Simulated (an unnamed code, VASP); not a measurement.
# Cross-check of Sn2SeS between VASP and the unnamed code, part 2 of 2

Aim: how closely do two programs agree when they are given the same cell, functional and k mesh? Of the first pair: The structure shown is the start of the unnamed-code relaxation below; VASP solves that cell, so the two are compared at the walk's first step.

VASP 6.6.1 and the unnamed code.

So far: Set-up; the unnamed code: relaxation, PBE; VASP: single point, PBE, start cell, pair 1.

## Step 3: VASP: single point, PBE, start cell, pair 1 (continued)

Level of this step: PBE; plane waves and PAW (Sn_d, Se, S) (VASP).

Numbers of over 12 decimals in the logs are rounded to 6 here.

Parts of OUTCAR (step 3):

```text
ion  position               nearest neighbor table
   1  0.000  0.000  0.368-   4 2.70   3 2.74   3 2.74
   2  0.500  0.500  0.267-   3 2.70   4 2.74   4 2.74
   3  0.599  0.500  0.356-   2 2.70   1 2.74   1 2.74
   4  0.099  0.000  0.278-   1 2.70   2 2.74   2 2.74

  LATTYP: Found a simple orthorhombic cell.
 ALAT       =     4.0972960000
 B/A-ratio  =     1.0870327650
 C/A-ratio  =     7.2761984977

 Subroutine GETGRP returns: Found  2 space group operations
 (whereof  2 operations were pure point group operations)

The static configuration has the point symmetry C_1h.

 Found     16 irreducible k-points:

   k-points           NKPTS =     16   k-points in BZ     NKDIM =     16   number of bands    NBANDS=     26

   dimension x,y,z NGX =    30 NGY =   28 NGZ =  196
   dimension x,y,z NGXF=    60 NGYF=   56 NGZF=  392

   ENCUT  =  400.0 eV  29.40 Ry    5.42 a.u.   7.26  6.68 48.62*2*pi/ulx,y,z

   NELECT =      40.0000    total number of electrons

 k-points in reciprocal lattice and weights: Automatic mesh
   0.00000000  0.00000000  0.00000000       0.024
   0.16666667  0.00000000  0.00000000       0.048
   0.33333333  0.00000000  0.00000000       0.048
   0.50000000  0.00000000  0.00000000       0.024
   0.00000000  0.14285714  0.00000000       0.048
   0.16666667  0.14285714  0.00000000       0.095
   0.33333333  0.14285714  0.00000000       0.095
   0.50000000  0.14285714  0.00000000       0.048
   0.00000000  0.28571429  0.00000000       0.048
[...]
0.33333333  0.42857143  0.00000000       0.095
   0.50000000  0.42857143  0.00000000       0.048

 dipolmoment           0.000000      0.000000     -0.015924 electrons x Angstroem

 average (electrostatic) potential at core
       1-109.3098       2-109.2879       3 -60.5044       4 -93.5645

 E-fermi :  -1.9851

 k-point     1 :       0.0000    0.0000    0.0000
  band No.  band energies     occupation
    ...
     16      -5.6001      2.00000
     17      -5.4600      2.00000
     18      -4.2808      2.00000
     19      -4.2294      2.00000
     20      -2.7339      2.00000
     21      -1.2171      0.00000
     22       0.4562      0.00000
     23       0.9133      0.00000
     24       1.1608      0.00000
     25       1.8084      0.00000
    ...

 k-point     2 :       0.1667    0.0000    0.0000
  band No.  band energies     occupation
    ...
     16      -5.3090      2.00000
     17      -5.2230      2.00000
     18      -4.2274      2.00000
     19      -3.6680      2.00000
     20      -2.9972      2.00000
     21      -0.9602      0.00000
     22       0.1763      0.00000
     23       0.5745      0.00000
     24       1.2378      0.00000
     25       1.3103      0.00000
    ...

 k-point     3 :       0.3333    0.0000    0.0000
  band No.  band energies     occupation
    ...
     16      -4.9071      2.00000
     17      -4.6104      2.00000
     18      -4.1932      2.00000
     19      -3.4495      2.00000
     20      -2.7593      2.00000
     21      -0.9824      0.00000
     22      -0.3127      0.00000
     23       0.2072      0.00000
     24       0.4807      0.00000
     25       1.2962      0.00000
    ...

  Total        0.6681808      0.7191697     -0.5243611      0.0000000      0.0000000      0.4586475
  in kB        1.9677293      2.1178869     -1.5441941      0.0000000      0.0000000      1.3506736
  external PRESSURE =       0.8471407 kB  Pullay stress =       0.0000000 kB

  energy-cutoff  :      400.00
  volume of cell :      544.05
      direct lattice vectors                 reciprocal lattice vectors
     4.453895000  0.000000000  0.000000000     0.224522581  0.000000000  0.000000000
     0.000000000  4.097296000  0.000000000     0.000000000  0.244063402  0.000000000
     0.000000000  0.000000000 29.812739000     0.000000000  0.000000000  0.033542708

 POSITION                                       TOTAL-FORCE (eV/Angst)
 -----------------------------------------------------------------------------------
      0.00000      0.00000     10.96591         0.524066      0.000000     -0.393529
      2.22695      2.04865      7.95954        -0.181431      0.000000     -0.158912
      2.66833      2.04865     10.62291        -0.430741      0.000000      0.217848
      0.44138      0.00000      8.30253         0.088106      0.000000      0.334594
 -----------------------------------------------------------------------------------
    total drift:                                0.000109      0.000000     -0.000530

  FREE ENERGIE OF THE ION-ELECTRON SYSTEM (eV)
  ---------------------------------------------------
  free  energy   TOTEN  =       -16.8046529003 eV

  energy  without entropy=      -16.8046528400  energy(sigma->0) =      -16.80465287

 vacuum level on the upper side and lower side of the slab         1.806         1.964

 total charge
# of ion       s       p       d       tot
------------------------------------------
    1        1.351   0.758   9.990  12.100
    2        1.363   0.714   9.986  12.063
    3        1.468   2.357   0.025   3.850
    4        1.351   2.322   0.000   3.674
--------------------------------------------------
tot          5.534   6.152  20.001  31.686

[... 3 further parts left out ...]
```

The gap is read on the k-mesh alone, so it is an upper bound where the band edges lie off the mesh.

## Step 4: Comparison

Known differences besides the potentials themselves: the unnamed code cuts the interaction across the vacuum, VASP repeats the sheet with a dipole correction (LDIPOL); the data sets hold 50 valence electrons in the unnamed code (on its default PAW (the set named soft_2) files) and 40 in VASP; the cutoff is 420 eV in the unnamed code and 400 eV in VASP. Total energies have different zeros and are not compared.

Forces (eV/Å; atoms numbered as in POSCAR):

```
atom        unnamed x, y, z           VASP x, y, z
 Sn1   0.508, 0.000, -0.398   0.524, 0.000, -0.394
 Sn2  -0.184, 0.000, -0.149  -0.181, 0.000, -0.159
 Se3   -0.418, 0.000, 0.210   -0.431, 0.000, 0.218
  S4    0.094, 0.000, 0.338    0.088, 0.000, 0.335
```

The forces differ by 7.3 meV/Å r.m.s., which is 2.8 % of the r.m.s. force of 0.265 eV/Å (both taken over all components). Where the cell holds vacuum, a pressure given here is an average over it and none of the material.

## Step 5: unnamed code: relaxation, PBE

This run makes the geometry at which the two programs are then compared.

The structure compared here is the end of the unnamed-code relaxation.

This is the run of step 2 again, met here at its other cell.

## Step 6: VASP: single point, PBE, relaxed cell, pair 2

The same cell, functional, mesh and smearing now go to VASP, with its own data sets.

Input file INCAR:

```
SYSTEM = Sn2SeS
PREC = Accurate
ENCUT = 400
EDIFF = 1E-06
NELM = 120
ISMEAR = -1
SIGMA = 0.05
LREAL = .FALSE.
ALGO = Normal
GGA = PE
NBANDS = 26
LORBIT = 11
LWAVE = .FALSE.
LCHARG = .FALSE.
ISIF = 2
LDIPOL = .TRUE.
IDIPOL = 3
DIPOL = 0.5 0.5 0.317
LVHAR = .TRUE.
LASPH = .TRUE.
GGA_COMPAT = .FALSE.
EFERMI = MIDGAP
NELMDL = -8
KPAR = 2
```

Input file POSCAR:

```
Sn2SeS
1.0
    4.4133488213      0.0000000000      0.0000000000
    0.0000000000      4.1818810384      0.0000000000
    0.0000000000      0.0000000000     29.8127387099
Sn Se S
2 1 1
Direct
    0.0299105333      0.0000000000      0.3633517484
    0.4930804000      0.5000000000      0.2695098318
    0.5841014977      0.5000000000      0.3598982699
    0.0911075691      0.0000000000      0.2768611790
```

Input file KPOINTS:

```
Automatic mesh
0
Gamma
6 7 1
0 0 0
```

PAW data sets: Sn_d, Se and S (PBE family, release 64).

Command:

```bash
$ mpirun -np 2 vasp_std
```

The program printed:

```text
[... set-up lines as in an earlier step ...]
 entering main loop
       N       E                     dE             d eps       ncg     rms          rms(c)
DAV:   1     0.253095090960E+03    0.25310E+03   -0.15369E+04  1104   0.978E+02
DAV:   2     0.151843684057E+02   -0.23791E+03   -0.23469E+03  1012   0.248E+02
DAV:   3    -0.163796550426E+02   -0.31564E+02   -0.31409E+02  1042   0.103E+02
DAV:   4    -0.175527172239E+02   -0.11731E+01   -0.11683E+01  1004   0.237E+01
[...]
DAV:  25    -0.168825100494E+02   -0.53650E-05   -0.16810E-07   710   0.112E-03    0.261E-04
DAV:  26    -0.168825117435E+02   -0.16940E-05   -0.25863E-08   772   0.549E-04    0.164E-04
DAV:  27    -0.168825124157E+02   -0.67225E-06   -0.80421E-09   654   0.317E-04
   1 F= -.16882512E+02 E0= -.16882512E+02  d E =-.294696E-06
```

Hardware: 2 MPI ranks of Intel Xeon 6975P-C (Granite Rapids), shared host.

OUTCAR, selected parts (step 6):

```text
  Total       -0.0558352     -0.0492307      0.0138352      0.0000000      0.0000000      0.0160668
  in kB       -0.1625835     -0.1433524      0.0402861      0.0000000      0.0000000      0.0467841
  external PRESSURE =      -0.0885499 kB  Pullay stress =       0.0000000 kB

 POSITION                                       TOTAL-FORCE (eV/Angst)
 -----------------------------------------------------------------------------------
      0.13201      0.00000     10.83251         0.013368      0.000000      0.007230
      2.17614      2.09094      8.03483         0.001644      0.000000     -0.016694
      2.57784      2.09094     10.72955        -0.007813      0.000000      0.012229
      0.40209      0.00000      8.25399        -0.007199      0.000000     -0.002765
 -----------------------------------------------------------------------------------
    total drift:                               -0.002943      0.000000      0.001187

  FREE ENERGIE OF THE ION-ELECTRON SYSTEM (eV)
  ---------------------------------------------------
  free  energy   TOTEN  =       -16.8825124157 eV

  energy  without entropy=      -16.8825121210  energy(sigma->0) =      -16.88251227

[... 1 part as in an earlier step ...]

[... 2 further parts left out ...]
[key lines of the parts left out:]
E-fermi :  -2.0821
```

## Step 7: Comparison

What differs besides the data sets and the points named for the pairs above, as far as they apply: the data sets hold 50 valence electrons in the unnamed code (on its default PAW (the set named soft_2) files) and 40 in VASP. Total energies have different zeros and are not compared.

Compared:

```
              quantity  unnamed  VASP  difference
gap on the k mesh (eV)   1.301  1.299      +0.001
```

The largest component of a force difference here is 11 meV/Å. A gap on the mesh is an upper bound, since the band edges may lie between its points. Where the cell holds vacuum, a pressure given here is an average over it and none of the material.

## Step 8: Outcome

| Quantity | Value |
| --- | --- |
| r.m.s. force difference (single point, PBE, start cell, pair 1) | 2.8 % of the r.m.s. force |
| difference in gap on the k mesh (single point, PBE, relaxed cell, pair 2) | 0.0015 eV |

The r.m.s. force difference is 2.8 % of the r.m.s. force (single point, PBE, start cell, pair 1), within the 3 % picked in this series as the mark of a large difference. The data sets hold unlike numbers of valence electrons (50 in the unnamed code and 40 in VASP), so part of the differences may come from the potentials. 1 further pair of this series is not shown here. How closely two codes agree says nothing of how well the functional describes the real material.

[Lines on the potential files, build, host, timing and source positions are cut from VASP's logs without a mark.]

[Logs are printed without paths, hosts, clocks, repeated set-up lines and the standing remarks that a program may print on its own settings, such as how far it seeks lower states.]

[Hosts, paths, dates, database ids (printed as entryN), source tags and the programs' standing remarks are cut or masked in the printed files.]

[VASP runs that did not converge can be left out without a line of their own.]
